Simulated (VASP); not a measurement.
# A VASP study of LaPr (RPBE + D3): structure first, properties next, part 3 of 7

Wanted: the relaxed cell of LaPr and its properties. The cell is invented: it takes the structure of a Materials Project entry for YSc (space group 187 there), with all of its atoms replaced by other elements, volume scaled by an estimate. It may not be a known or stable phase.

VASP 6.6.1, plane waves and PAW; the level of theory is named at each step.

Still holding for the runs below: The k-mesh is coarse for a metal. Without U or exact exchange f electrons of an open shell on Pr come out too delocalised, which can shrink the cell and pin f bands at the Fermi level.

So far, moment of the cell, from the last line of the log (μB): step 2 (rough relaxation of the start cell) 3.51.

The structure was built from a prototype and need not be the compound's stable phase.

## 3. Relaxing cell and atoms (RPBE + D3)

Level of this step: RPBE with D3, spin-polarised from a ferromagnetic start (one magnetic atom a cell); plane waves and PAW (Pr, La); invented cell (VASP).

Properties are meant for the cell that this level of theory prefers, so cell and atoms are relaxed first (ISIF = 3) until forces and stress are small; EDIFFG sets the threshold.

INCAR reads:

```
SYSTEM = LaPr
PREC = Accurate
ENCUT = 440
EDIFF = 1E-06
NELM = 100
ISMEAR = 1
SIGMA = 0.2
LREAL = .FALSE.
ALGO = Normal
GGA = RP
IVDW = 11
NBANDS = 19
ISPIN = 2
MAGMOM = 2 0
LMAXMIX = 6
LORBIT = 11
LWAVE = .FALSE.
LCHARG = .FALSE.
IBRION = 2
NSW = 60
ISIF = 3
EDIFFG = -0.01
```

POSCAR reads:

```
LaPr
1.0
    3.6499939838      0.0000000000      0.0000000000
   -1.8249969919      3.1609876591      0.0000000000
    0.0000000000      0.0000000000      5.9453330642
Pr La
1 1
Direct
    0.0000000000      0.0000000000      0.0000000000
    0.3333333300      0.6666666700      0.5000000000
```

KPOINTS reads:

```
Automatic mesh
0
Gamma
7 7 4
0 0 0
```

The projector-augmented-wave data sets are Pr and La (PBE family, release 64).

Run with:

```console
> mpirun -np 1 vasp_std
```

Log:

```text
[banner, memory and clock lines left out]
running    1 mpi-ranks, on    1 nodes
 distrk:  each k-point on    1 cores,    1 groups
 distr:  one band on    1 cores,    1 groups

 POSCAR found type information on POSCAR PrLa
 POSCAR found :  2 types and       2 ions
 [... a notice as in an earlier step ...]

 LDA part: xc-table for (Slater+PW92), standard interpolation
 POSCAR, INCAR and KPOINTS ok, starting setup
 FFT: planning ... GRIDC
 FFT: planning ... GRID_SOFT
 FFT: planning ... GRID
 WAVECAR not read
 entering main loop
       N       E                     dE             d eps       ncg     rms          rms(c)
DAV:   1     0.255907766913E+03    0.25591E+03   -0.78931E+03  1832   0.190E+03
DAV:   2     0.272030804996E+02   -0.22870E+03   -0.22456E+03  2904   0.392E+02
DAV:   3    -0.908122686535E+01   -0.36284E+02   -0.35280E+02  3348   0.190E+02
DAV:   4    -0.130606080997E+02   -0.39794E+01   -0.38470E+01  3535   0.457E+01
DAV:   5    -0.134824096629E+02   -0.42180E+00   -0.41716E+00  2896   0.126E+01    0.285E+01
DAV:   6    -0.571232541985E+02   -0.43641E+02   -0.66575E+02  2792   0.962E+01    0.638E+01
DAV:   7    -0.744467671929E+01    0.49679E+02   -0.89514E+01  2784   0.102E+02    0.262E+01
DAV:   8    -0.863280470991E+01   -0.11881E+01   -0.19743E+01  3512   0.256E+01    0.825E+00
DAV:   9    -0.935531967664E+01   -0.72251E+00   -0.73827E+00  3392   0.187E+01    0.154E+01
DAV:  10    -0.943489387007E+01   -0.79574E-01   -0.10627E+00  3352   0.623E+00    0.113E+01
DAV:  11    -0.936821753136E+01    0.66676E-01   -0.21907E-01  3440   0.416E+00    0.655E+00
DAV:  12    -0.937394789329E+01   -0.57304E-02   -0.13296E-01  3397   0.261E+00    0.415E+00
DAV:  13    -0.937959742593E+01   -0.56495E-02   -0.85720E-02  3448   0.261E+00    0.239E+00
DAV:  14    -0.940455512886E+01   -0.24958E-01   -0.99392E-02  3453   0.300E+00    0.315E+00
DAV:  15    -0.942707780984E+01   -0.22523E-01   -0.71861E-02  3376   0.256E+00    0.556E+00
DAV:  16    -0.939725174328E+01    0.29826E-01   -0.74922E-02  3245   0.306E+00    0.271E+00
DAV:  17    -0.940577230406E+01   -0.85206E-02   -0.66990E-02  3408   0.247E+00    0.831E-01
DAV:  18    -0.941117207459E+01   -0.53998E-02   -0.12017E-02  3130   0.104E+00    0.764E-01
DAV:  19    -0.941298226622E+01   -0.18102E-02   -0.37434E-03  3400   0.654E-01    0.110E+00
DAV:  20    -0.941177560983E+01    0.12067E-02   -0.26644E-04  3213   0.172E-01    0.110E+00
DAV:  21    -0.941136236638E+01    0.41324E-03   -0.79645E-04  3256   0.309E-01    0.850E-01
DAV:  22    -0.941160918450E+01   -0.24682E-03   -0.60282E-03  3293   0.868E-01    0.274E-01
DAV:  23    -0.941259135966E+01   -0.98218E-03   -0.11498E-03  3482   0.380E-01    0.411E-01
DAV:  24    -0.941293650132E+01   -0.34514E-03   -0.95282E-04  3232   0.316E-01    0.284E-01
DAV:  25    -0.941296897922E+01   -0.32478E-04   -0.51797E-04  3440   0.244E-01    0.260E-01
DAV:  26    -0.941277898583E+01    0.18999E-03   -0.12168E-03  3272   0.318E-01    0.103E-01
DAV:  27    -0.941316468222E+01   -0.38570E-03   -0.15708E-04  3212   0.140E-01    0.794E-02
DAV:  28    -0.941317869921E+01   -0.14017E-04   -0.85992E-05  3304   0.607E-02    0.425E-02
DAV:  29    -0.941319976963E+01   -0.21070E-04   -0.23396E-05  3226   0.420E-02    0.270E-02
DAV:  30    -0.941320204185E+01   -0.22722E-05   -0.63367E-06  2350   0.280E-02    0.713E-03
DAV:  31    -0.941320400395E+01   -0.19621E-05   -0.20565E-06  1982   0.196E-02    0.617E-03
DAV:  32    -0.941320218154E+01    0.18224E-05   -0.66964E-07  1617   0.160E-02    0.457E-03
DAV:  33    -0.941320163958E+01    0.54197E-06   -0.46906E-07  1454   0.127E-02
 [... a notice as in an earlier step ...]

   1 F= -.10256824E+02 E0= -.10252896E+02  d E =-.102568E+02  mag=     3.1202
 curvature:   0.00 expect dE= 0.000E+00 dE for cont linesearch  0.000E+00
 trial: gam= 0.00000 g(F)=  0.152E-45 g(S)=  0.795E-03 ort = 0.000E+00 (trialstep = 0.100E+01)
 search vector abs. value=  0.795E-03
 bond charge predicted
       N       E                     dE             d eps       ncg     rms          rms(c)
DAV:   1    -0.949283461953E+01   -0.79632E-01   -0.46446E-01  3289   0.103E+01    0.710E+00
DAV:   2    -0.167057413102E+02   -0.72129E+01   -0.58088E+01  2800   0.421E+01    0.584E+01
DAV:   3    -0.926033491729E+01    0.74454E+01   -0.86036E+00  3089   0.370E+01    0.343E+00
DAV:   4    -0.938255342697E+01   -0.12222E+00   -0.97743E-01  3320   0.606E+00    0.955E-01
DAV:   5    -0.940117953466E+01   -0.18626E-01   -0.92455E-02  3255   0.174E+00    0.677E-01
DAV:   6    -0.940509355817E+01   -0.39140E-02   -0.17194E-02  3504   0.865E-01    0.723E-01
DAV:   7    -0.940615385043E+01   -0.10603E-02   -0.44805E-03  3333   0.562E-01    0.436E-01
DAV:   8    -0.940617296948E+01   -0.19119E-04   -0.12630E-03  3384   0.399E-01    0.371E-01
DAV:   9    -0.940665855442E+01   -0.48558E-03   -0.78877E-04  3466   0.353E-01    0.258E-01
DAV:  10    -0.940676199204E+01   -0.10344E-03   -0.13531E-03  3261   0.388E-01    0.152E-01
DAV:  11    -0.940678190645E+01   -0.19914E-04   -0.37556E-04  3184   0.236E-01    0.101E-01
DAV:  12    -0.940676234296E+01    0.19563E-04   -0.56843E-05  3218   0.861E-02    0.819E-02
DAV:  13    -0.940675888217E+01    0.34608E-05   -0.22050E-05  3247   0.514E-02    0.637E-02
DAV:  14    -0.940676788090E+01   -0.89987E-05   -0.49017E-05  3237   0.781E-02    0.325E-02
DAV:  15    -0.940676382918E+01    0.40517E-05   -0.10466E-05  2634   0.388E-02    0.201E-02
DAV:  16    -0.940676378370E+01    0.45484E-07   -0.32256E-06  2388   0.229E-02
 [... a notice as in an earlier step ...]

   2 F= -.10257454E+02 E0= -.10253514E+02  d E =-.629402E-03  mag=     3.1107
[... from here on, the cycles between the ionic steps are left out ...]
   3 F= -.10257569E+02 E0= -.10253596E+02  d E =-.744849E-03  mag=     3.1008
   4 F= -.10257711E+02 E0= -.10253748E+02  d E =-.886381E-03  mag=     3.1042
   5 F= -.10257690E+02 E0= -.10253722E+02  d E =-.865751E-03  mag=     3.1035
   6 F= -.10257642E+02 E0= -.10253687E+02  d E =-.817478E-03  mag=     3.1047
   7 F= -.10257612E+02 E0= -.10253662E+02  d E =-.788116E-03  mag=     3.1080
   8 F= -.10257594E+02 E0= -.10253648E+02  d E =-.769403E-03  mag=     3.1097
   9 F= -.10257266E+02 E0= -.10253279E+02  d E =0.327705E-03  mag=     3.1085
  10 F= -.10257397E+02 E0= -.10253424E+02  d E =0.196758E-03  mag=     3.1087
  11 F= -.10257496E+02 E0= -.10253535E+02  d E =0.977381E-04  mag=     3.1079
  12 F= -.10257554E+02 E0= -.10253587E+02  d E =0.399595E-04  mag=     3.1055
  13 F= -.10257572E+02 E0= -.10253621E+02  d E =0.221354E-04  mag=     3.1035
  14 F= -.10257584E+02 E0= -.10253634E+02  d E =0.920118E-05  mag=     3.1040
  15 F= -.10257590E+02 E0= -.10253645E+02  d E =0.393854E-05  mag=     3.1052
  16 F= -.10257592E+02 E0= -.10253646E+02  d E =0.131405E-05  mag=     3.1057
  17 F= -.10257594E+02 E0= -.10253645E+02  d E =-.309819E-07  mag=     3.1064
  18 F= -.10257594E+02 E0= -.10253645E+02  d E =-.731839E-06  mag=     3.1068
  19 F= -.10257595E+02 E0= -.10253645E+02  d E =-.878948E-06  mag=     3.1069
  20 F= -.10257595E+02 E0= -.10253645E+02  d E =-.851874E-06  mag=     3.1070
  21 F= -.10257595E+02 E0= -.10253645E+02  d E =-.983833E-06  mag=     3.1070
  22 F= -.10257595E+02 E0= -.10253645E+02  d E =-.116413E-05  mag=     3.1070
  23 F= -.10257665E+02 E0= -.10253684E+02  d E =-.706415E-04  mag=     3.1040
  24 F= -.10257733E+02 E0= -.10253681E+02  d E =-.138158E-03  mag=     3.0964
 curvature:  -1.52 expect dE=-0.145E-03 dE for cont linesearch -0.538E-06
 trial: gam= 0.56155 g(F)=  0.511E-43 g(S)=  0.951E-04 ort = 0.635E-05 (trialstep = 0.999E+00)
 search vector abs. value=  0.138E-03
 bond charge predicted
       N       E                     dE             d eps       ncg     rms          rms(c)
DAV:   1    -0.941362295021E+01   -0.90873E-02   -0.68288E-02  3305   0.457E+00    0.258E+00
DAV:   2    -0.103610240271E+02   -0.94740E+00   -0.50695E+00  2872   0.160E+01    0.241E+01
DAV:   3    -0.937521611838E+01    0.98581E+00   -0.16906E+00  3204   0.163E+01    0.742E-01
DAV:   4    -0.939947839498E+01   -0.24262E-01   -0.10886E-01  3240   0.198E+00    0.391E-01
DAV:   5    -0.940154298474E+01   -0.20646E-02   -0.13665E-02  3336   0.626E-01    0.184E-01
DAV:   6    -0.940181742003E+01   -0.27444E-03   -0.22996E-03  3005   0.178E-01    0.142E-01
DAV:   7    -0.940190165652E+01   -0.84236E-04   -0.53124E-04  3355   0.133E-01    0.130E-01
DAV:   8    -0.940192899755E+01   -0.27341E-04   -0.15843E-04  3453   0.101E-01    0.785E-02
DAV:   9    -0.940194436255E+01   -0.15365E-04   -0.78101E-05  3153   0.668E-02    0.512E-02
DAV:  10    -0.940194500045E+01   -0.63790E-06   -0.16807E-05  2693   0.398E-02    0.304E-02
DAV:  11    -0.940194302772E+01    0.19727E-05   -0.78831E-06  2653   0.334E-02    0.218E-02
DAV:  12    -0.940194362234E+01   -0.59462E-06   -0.34114E-06  2010   0.256E-02
 [... a notice as in an earlier step ...]

  25 F= -.10257823E+02 E0= -.10253742E+02  d E =-.902300E-04  mag=     3.0890
 trial-energy change:   -0.000090  1 .order   -0.000043   -0.000099    0.000013
 step:   0.9653(harm=  0.8820)  dis= 0.00000  next Energy=   -10.257823 (dE=-0.904E-04)
 reached required accuracy - stopping structural energy minimisation
```

The job ended after 9.4 min (1 MPI rank of Intel Xeon 6975P-C (Granite Rapids), shared host; peak memory 0.29 GiB).

From OUTCAR (step 3):

```text
  LATTYP: Found a hexagonal cell.
 ALAT       =     3.6499939838
 C/A-ratio  =     1.6288610586

The static configuration has the point symmetry D_3h.

 Found     24 irreducible k-points:

   k-points           NKPTS =     24   k-points in BZ     NKDIM =     24   number of bands    NBANDS=     19

   dimension x,y,z NGX =    28 NGY =   28 NGZ =   42
   dimension x,y,z NGXF=    56 NGYF=   56 NGZF=   84

   ENCUT  =  440.0 eV  32.34 Ry    5.69 a.u.   6.24  6.24 10.17*2*pi/ulx,y,z

   NELECT =      24.0000    total number of electrons

 Edisp (eV)   -0.85320

 E-fermi :   7.6038

 spin component 1
 k-point     1 :       0.0000    0.0000    0.0000
  band No.  band energies     occupation
    ...
     10       5.5973      1.00000
     11       7.2560      1.01690
     12       7.4754      0.93793
     13       7.5642      0.66401
     14       7.5642      0.66400
     15       7.9198     -0.02399
     16       7.9360     -0.02027
     17       7.9360     -0.02027
     18       8.8171     -0.00000
     19       8.9764     -0.00000

 k-point     2 :       0.1429    0.0000    0.0000
  band No.  band energies     occupation
    ...
     10       6.0820      1.00000
     11       7.2486      1.01538
     12       7.3610      1.03544
     13       7.5060      0.86387
     14       7.5900      0.55819
     15       7.7823     -0.01007
     16       7.8494     -0.03546
     17       7.9508     -0.01703
     18       8.3145     -0.00000
     19       8.8191     -0.00000

 k-point     3 :       0.2857    0.0000    0.0000
  band No.  band energies     occupation
    ...
      9       5.6304      1.00000
     10       6.2799      1.00000
     11       6.9775      1.00004
     12       7.3343      1.03351
     13       7.4964      0.88957
     14       7.6420      0.34128
     15       7.6614      0.26707
     16       7.7775     -0.00558
     17       7.8250     -0.03292
     18       7.9642     -0.01434
    ...

 k-point     4 :       0.4286    0.0000    0.0000
  band No.  band energies     occupation
    ...
      9       5.7541      1.00000
     10       6.1649      1.00000
     11       6.2818      1.00000
     12       7.3596      1.03546
     13       7.5828      0.58804
     14       7.6239      0.41530
     15       7.7429      0.04158
     16       7.7805     -0.00847
     17       7.8658     -0.03446
     18       7.9656     -0.01408
    ...

 Edisp (eV)   -0.85588

  Total       0.00497     0.00497     0.01574     0.00000     0.00000     0.00000
  in kB       0.11740     0.11740     0.37217     0.00000     0.00000     0.00000
  external pressure =        0.20 kB  Pullay stress =        0.00 kB

  energy-cutoff  :      440.00
  volume of cell :       67.78
      direct lattice vectors                 reciprocal lattice vectors
     3.624164933 -0.000000000 -0.000000000     0.275925632  0.159305731  0.000000000
    -1.812082467  3.138619042  0.000000000     0.000000000  0.318611461  0.000000000
    -0.000000000 -0.000000000  5.958672800     0.000000000 -0.000000000  0.167822606

 POSITION                                       TOTAL-FORCE (eV/Angst)
 -----------------------------------------------------------------------------------
     -0.00000     -0.00000      5.95867         0.000000      0.000000      0.000000
     -0.00000      2.09241      2.97934        -0.000000     -0.000000      0.000000
 -----------------------------------------------------------------------------------
    total drift:                                0.000024     -0.000014     -0.000000

  FREE ENERGIE OF THE ION-ELECTRON SYSTEM (eV)
  ---------------------------------------------------
  free  energy   TOTEN  =       -10.2578232243 eV

  energy  without entropy=      -10.2455806377  energy(sigma->0) =      -10.25374236

 total charge
# of ion       s       p       d       f       tot
--------------------------------------------------
    1        2.000   5.295   0.609   2.159  10.063
    2        2.063   5.556   0.939   0.102   8.660
--------------------------------------------------
tot          4.063  10.851   1.548   2.261  18.723

 magnetization (x)
# of ion       s       p       d       f       tot
--------------------------------------------------
    1       -0.008  -0.031   0.202   2.095   2.259
    2        0.001   0.011   0.035   0.029   0.075
--------------------------------------------------
tot         -0.007  -0.020   0.237   2.124   2.334

[... 3 parts as in an earlier step ...]

[... 10 further parts left out ...]
```

The cell holds one magnetic atom, so no antiferromagnetic order fits into it.

Relaxation path (22 of 25):

```
step  energy less that of the first step (eV)  largest force (eV/Å)  pressure (GPa)  volume (Å³)
   1                                   0.0000                0.0000           -0.23        68.59
   2                                  -0.0006                0.0000           -0.07        68.11
   3                                  -0.0007                0.0000           -0.11        67.97
   4                                  -0.0009                0.0000            0.09        67.70
   6                                  -0.0008                0.0000            0.13        67.87
   7                                  -0.0008                0.0000            0.20        67.92
   8                                  -0.0008                0.0000            0.20        67.95
   9                                  -0.0004                0.0000           -0.10        68.40
  10                                  -0.0006                0.0000           -0.16        68.28
  11                                  -0.0007                0.0000           -0.15        68.16
  12                                  -0.0007                0.0000           -0.10        68.05
  14                                  -0.0008                0.0000           -0.19        67.98
  15                                  -0.0008                0.0000           -0.20        67.96
  16                                  -0.0008                0.0000           -0.18        67.96
  17                                  -0.0008                0.0000           -0.14        67.95
  18                                  -0.0008                0.0000           -0.07        67.95
  19                                  -0.0008                0.0000           -0.08        67.95
  20                                  -0.0008                0.0000           -0.07        67.95
  22                                  -0.0008                0.0000           -0.03        67.95
  23                                  -0.0008                0.0000           -0.08        67.95
  24                                  -0.0009                0.0000           -0.09        67.96
  25                                  -0.0010                0.0000            0.02        67.78
```

```
conventional cell, symmetrised  before  after  change
                         a (Å)   3.650  3.624  -0.7 %
                         b (Å)   3.650  3.624  -0.7 %
                         c (Å)   5.945  5.959  +0.2 %
              volume (Å³/atom)   34.30  33.89  -1.2 %
```

The relaxed structure:

```xyz
2
Lattice="3.6242 0.0000 0.0000 -1.8121 3.1386 0.0000 0.0000 0.0000 5.9587" Properties=species:S:1:pos:R:3 pbc="T T T"
Pr    0.0000    0.0000    0.0000
La    0.0000    2.0924    2.9793
```

Numbers from this step:

```yaml
irreducible_k_points: 24
free_energy_toten: -10.26 eV
energy_at_zero_smearing: -10.25 eV
fermi_energy: 7.604 eV
pressure: 0.02023 GPa
moment_of_the_cell_from_the_last_line_of_the_log: 3.089 μB
scf_cycles_over_all_ionic_steps: 269
```

Spin moment in the PAW sphere by atom:

```
atom  spin moment in the PAW sphere (μB)
 Pr1                                2.26
 La2                                0.07
```

It ends with forces that vanish by symmetry and a pressure of 0.02 GPa.

## Rerun: too few bands and LASPH was left off

The log of the cell relaxation in step 3 has this warning:

```text
 -----------------------------------------------------------------------------
|                                                                             |
|               ----> ADVICE to this user running VASP <----                  |
|                                                                             |
|     Your highest band is occupied at some k-points! Unless you are          |
|     performing a calculation for an insulator or semiconductor, without     |
|     unoccupied bands, you have included TOO FEW BANDS!! Please increase     |
|     the parameter NBANDS in file INCAR to ensure that the highest band      |
|     is unoccupied at all k-points. It is always recommended to include      |
|     a few unoccupied bands to accelerate the convergence of                 |
|     molecular-dynamics runs (even for insulators or semiconductors),        |
|     since the presence of unoccupied bands improves wavefunction            |
|     prediction and helps to suppress 'band-crossings'.                      |
|                                                                             |
 -----------------------------------------------------------------------------
```

With 19 bands, the top one's occupation isn't zero at some k points. With no empty band above it, the run can't tell whether further states should be occupied. If they should, the Fermi level and all that follows from it are off.

The input of the same run doesn't set LASPH, which is off by default. Inside the PAW spheres, exchange and correlation then miss part of what the density's non-spherical shape contributes. That usually matters most for d and f shells, such as those of Pr and La, and VASP doesn't warn of it.

The rerun has more bands and turns LASPH on. Changes to INCAR:

```diff
-NBANDS = 19
+NBANDS = 40
+KPAR = 2
+LASPH = .TRUE.
```

KPAR shares the k points among the ranks. Started by `mpirun -np 2 vasp_std`, it ends with:

```text
DAV:  12    -0.954918743946E+01   -0.28251E-05   -0.26983E-06  4816   0.938E-03    0.453E-02
DAV:  13    -0.954918968798E+01   -0.22485E-05   -0.46122E-06  5432   0.755E-03    0.269E-02
DAV:  14    -0.954919046445E+01   -0.77648E-06   -0.13578E-06  3728   0.688E-03
   5 F= -.10381828E+02 E0= -.10383052E+02  d E =-.788054E-03  mag=     3.0483
 curvature:  -0.39 expect dE=-0.684E-05 dE for cont linesearch -0.458E-05
 trial: gam=-0.11849 g(F)=  0.110E-42 g(S)=  0.173E-04 ort = 0.755E-04 (trialstep = 0.118E+01)
 search vector abs. value=  0.633E-05
 reached required accuracy - stopping structural energy minimisation
```

Before and after:

| run | bands | LASPH | volume (Å³/atom) | lattice constant a (Å) | lattice constant c (Å) | moment of the cell (μB) | wall time |
| --- | --- | --- | --- | --- | --- | --- | --- |
| first run | 19 | off | 33.890 | 3.624 | 5.959 | 3.089 | 9.4 min |
| the same again | 19 | off | 34.125 | 3.635 | 5.963 | 3.097 | 5.6 min |
| test | 32 | on | 35.161 | 3.676 | 6.009 | 3.006 | 9.8 min |
| rerun | 40 | on | 34.683 | 3.666 | 5.961 | 3.048 | 5.6 min |

The warning on the bands is gone from the rerun's log. The first run was on 1 MPI rank of Intel Xeon 6975P-C (Granite Rapids), shared host. The new runs used another build of VASP 6.6.1, on 2 MPI ranks of AMD EPYC (Zen 4) in a virtual machine, shared host.

The volume goes from 33.890 to 34.683 Å³/atom (+2.3 %) and the lattice constant a goes from 3.624 to 3.666 Å (+1.1 %). An open f shell has many self-consistent states close together, and a small change of settings can tip a run from one into another. So part of these changes can be a change of state, and no run here is shown to hold the lowest.

The new values don't simply replace the first ones. The rerun ends 15 meV a cell above the test before it, so the two hold different electronic states, and their series shows no convergence.

(Continued in part 4 of 7.)

[Lines on the potential files, build, host, timing and source positions are cut from VASP's logs without a mark.]

[Logs are printed without paths, hosts, clocks, repeated set-up lines and the standing remarks that a program may print on its own settings, such as how far it seeks lower states.]

[Hosts, paths, dates, database ids (printed as entryN), source tags and the programs' standing remarks are cut or masked in the printed files.]

[In band tables of VASP the shares of atoms and orbitals are scaled to a sum of 1 inside the atoms' spheres.]
